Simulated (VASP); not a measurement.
MgSe:

```
Mg Se
1.0
    -0.03777    2.93691    2.93083
     6.02122   -0.11812    5.90423
     5.95504    5.85022   -0.05194
Mg Se
4 4
Direct
  0.01417 0.98759 0.00595
  0.99831 0.01281 0.49890
  0.98715 0.50567 0.00858
  0.99348 0.49769 0.50531
  0.71711 0.35778 0.38670
  0.76062 0.36993 0.87826
  0.74890 0.87620 0.37476
  0.72936 0.87771 0.88272
```

The cell was built by a generator and needn't be a form met in nature.

- Program: VASP 6.6.1
- Task: relaxation of cell and atoms
- Functional: PBE
- Potentials or basis: VASP PAW PBE potentials, release 64 (Mg, Se)
- Cutoff: 520 eV
- k mesh: 5 × 5 × 5
- Occupations: gaussian, width 0.05 eV
- Spin: no spin polarisation

At the start: pressure 1.3 GPa; volume 26.35 Å³/atom.

Q: Where does the relaxation end?

A: Over 16 steps the energy falls by 31.3 meV/atom and the volume is 26.90 Å³/atom (+2.1 %); space group F-43m (No. 216, to 0.05 Å).

Step by step:
```
step  energy change (eV)  largest force (eV/Å)  pressure (GPa)  volume (Å³)
   1              0.0000                1.2572            1.28       210.79
   2             -0.1710                0.5330           -0.41       217.25
   3             -0.1869                0.3375           -0.95       219.94
   4             -0.2307                0.1853           -0.12       215.75
   5             -0.2350                0.1326            0.23       214.11
   6             -0.2412                0.0969            0.06       214.94
   7             -0.2436                0.1150           -0.14       215.87
   8             -0.2464                0.0739           -0.03       215.28
   9             -0.2468                0.0950            0.07       214.86
  10             -0.2480                0.0625            0.04       215.12
  11             -0.2482                0.0454           -0.01       215.29
  12             -0.2489                0.0325            0.01       215.26
  13             -0.2493                0.0451            0.01       215.19
  14             -0.2498                0.0349            0.00       215.27
  15             -0.2500                0.0367           -0.02       215.33
  16             -0.2504                0.0254            0.00       215.19
```

Final structure:
```yaml
crystal:
  lattice:
    - [-0.00238, 2.99857, 2.99880]
    - [5.98366, -0.00299, 5.99397]
    - [5.98193, 5.99254, -0.00064]
  atoms:
    - { symbol: Mg, position: [0.99817, 0.99780, 0.00449] }
    - { symbol: Mg, position: [0.99488, 0.99824, 0.50407] }
    - { symbol: Mg, position: [0.99301, 0.49832, 0.00592] }
    - { symbol: Mg, position: [0.98888, 0.49842, 0.50608] }
    - { symbol: Se, position: [0.73939, 0.37339, 0.38113] }
    - { symbol: Se, position: [0.74272, 0.37277, 0.88119] }
    - { symbol: Se, position: [0.74454, 0.87313, 0.37930] }
    - { symbol: Se, position: [0.74752, 0.87331, 0.87900] }
```

The PBE cell relaxation behind this (8 atoms in its input) took 2.6 min (wall time) on 4 MPI ranks of Intel Xeon 6975P-C (Granite Rapids). Launch command: `mpirun -np 4 vasp_std > vasp.out`. The host was shared, so the time is rough.

A closer look at the VASP input:

The output of the VASP run above holds a warning:

```
You have a (more or less) 'small supercell' and for smaller cells
it is recommended to use the reciprocal-space projection scheme!
The real-space optimization is not efficient for small cells and it
is also less accurate ...
Therefore, set LREAL=.FALSE. in the INCAR file.
```

LREAL = Auto evaluates the projectors on a real-space grid. That approximation is meant to save time in large cells, and LREAL = .FALSE. avoids its error.

So the calculation was run again with this line in the INCAR, and nothing else changed:

```
LREAL = .FALSE.
```

The warning no longer appears.

|  | first run | second run |
| --- | --- | --- |
| relaxed volume per atom (Å³) | 26.90 | 26.93 |

Here the values hardly move, which could only be known by checking.

Both runs used VASP 6.6.1, the later one in a build with local bug fixes. The second took 16 min on one core of an Intel Xeon Platinum 8375C, on a shared host.
